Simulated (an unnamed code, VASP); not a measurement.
Two plane-wave programs on KEu3

Contents of INCAR:

```
SYSTEM = KEu3
PREC = Accurate ; ENCUT = 520
EDIFF = 1E-6 ; ISMEAR = -1
SIGMA = 0.05 ; LREAL = .FALSE.
LASPH = .TRUE. ; NELM = 150
ALGO = Normal ; ISIF = 2
LWAVE = .FALSE. ; LCHARG = .TRUE.
ISPIN = 2 ; MAGMOM = 7 7 7 0
LORBIT = 11 ; LMAXMIX = 6
GGA = PE ; LELF = .TRUE.
LVHAR = .TRUE. ; NBANDS = 42
```

File KPOINTS:

```
Automatic mesh
0
G
  5 5 5
  0 0 0
```

File POSCAR:

```
KEu3
1.0
    5.8850400000      0.0000000000      0.0000000000
    0.0000000000      5.8850400000      0.0000000000
    0.0000000000      0.0000000000      5.8850400000
Eu K
3 1
Direct
    0.5000000000      0.5000000000      0.0000000000
    0.5000000000      0.0000000000      0.5000000000
    0.0000000000      0.5000000000      0.5000000000
    0.0000000000      0.0000000000      0.0000000000
```

The input input.yaml:

```yaml
crystal:
  lattice:
    - [5.88504, 0.0, 0.0]
    - [0.0, 5.88504, 0.0]
    - [0.0, 0.0, 5.88504]
  atoms:
    - { symbol: Eu, position: [0.5, 0.5, 0.0], spin: 7.0 }
    - { symbol: Eu, position: [0.5, 0.0, 0.5], spin: 7.0 }
    - { symbol: Eu, position: [0.0, 0.5, 0.5], spin: 7.0 }
    - { symbol: K, position: [0.0, 0.0, 0.0] }
hamiltonian:
  xc: pbe
  pseudopotentials: { kind: paw }
magnetization:
  spin_polarized: true
kpoints:
  mp_grid: { grid: [5, 5, 5] }
scf:
  occupations: { method: fermi_dirac, width: 0.05 }
output:
  forces: true
  stress: true
  eigenvalues: true
```

Alike in both runs: task single point; functional PBE; k mesh 5 × 5 × 5; occupations fermi-dirac, width 0.05 eV; collinear spin.

```csv
,VASP,unnamed code
version,VASP 6.6.1,unnamed code
potentials or method,"VASP PAW PBE potentials, release 64 (Eu, K_sv)",unnamed-code PAW
plane-wave cutoff (eV),520,420
valence electrons in the cell,60,60
```

|  | VASP | unnamed code | unnamed code less VASP |
| --- | --- | --- | --- |
| gap on the k mesh at the Fermi level (eV) | none | none | - |
| pressure (GPa) | -0.4 | -0.3 | +0.16 |
| net moment per atom (μB) | 5.60 | 5.62 | +0.015 |
| size of the moment on the site where the two differ most (μB) | 6.74 | 7.18 | +0.445 |

Site moments also hang on the region over which each program counts them. A gap of «none» marks a metal or a gap that the smearing closes.

Spin-orbit coupling is off throughout. Noted on VASP's run: the highest band isn't always empty, so the run may have too few bands.

Time and hardware:

- unnamed code: 16 s of wall time on 2 threads of an Arm Neoverse V1, started by `dft run input.yaml --threads 2 --pin off --max-ram 5120MiB --backend cpu --events-out ev --progress --plain --runs-dir out`.

Each time is that of a single run on a shared host, so it is rough. A time includes anything else that the run computed. The unnamed code was a development build. These times show the scale of the cost.

Checking the settings:

The output of the VASP run above holds a warning:

```
Your highest band is occupied at some k-points! Unless you are
performing a calculation for an insulator or semiconductor, without
unoccupied bands, you have included TOO FEW BANDS!! Please increase
the parameter NBANDS in file INCAR to ensure that the highest band
is unoccupied at all k-points. It is always recommended to include
a few unoccupied bands to accelerate the convergence of
molecular-dynamics runs (even for insulators or semiconductors),
since the presence of unoccupied bands improves wavefunction
prediction and helps to suppress 'band-crossings'.
```

With 42 bands the highest one wasn't always empty. A run without an empty band can't tell whether further states should be occupied, and if they should, its results are off.

The run was repeated with this line in the INCAR, and nothing else changed:

```
NBANDS = 59
```

The warning no longer appears.

|  | first run | second run |
| --- | --- | --- |
| size of the cell's net moment (μB) | 22.42 | 22.50 |

With the change the net moment rises by 0.08 μB. As far as this setting goes, the second run's values are the better ones. The other settings and the input cell are as before, and weren't tested.

Both runs used VASP 6.6.1, the later one in a build with local bug fixes that don't change this comparison.
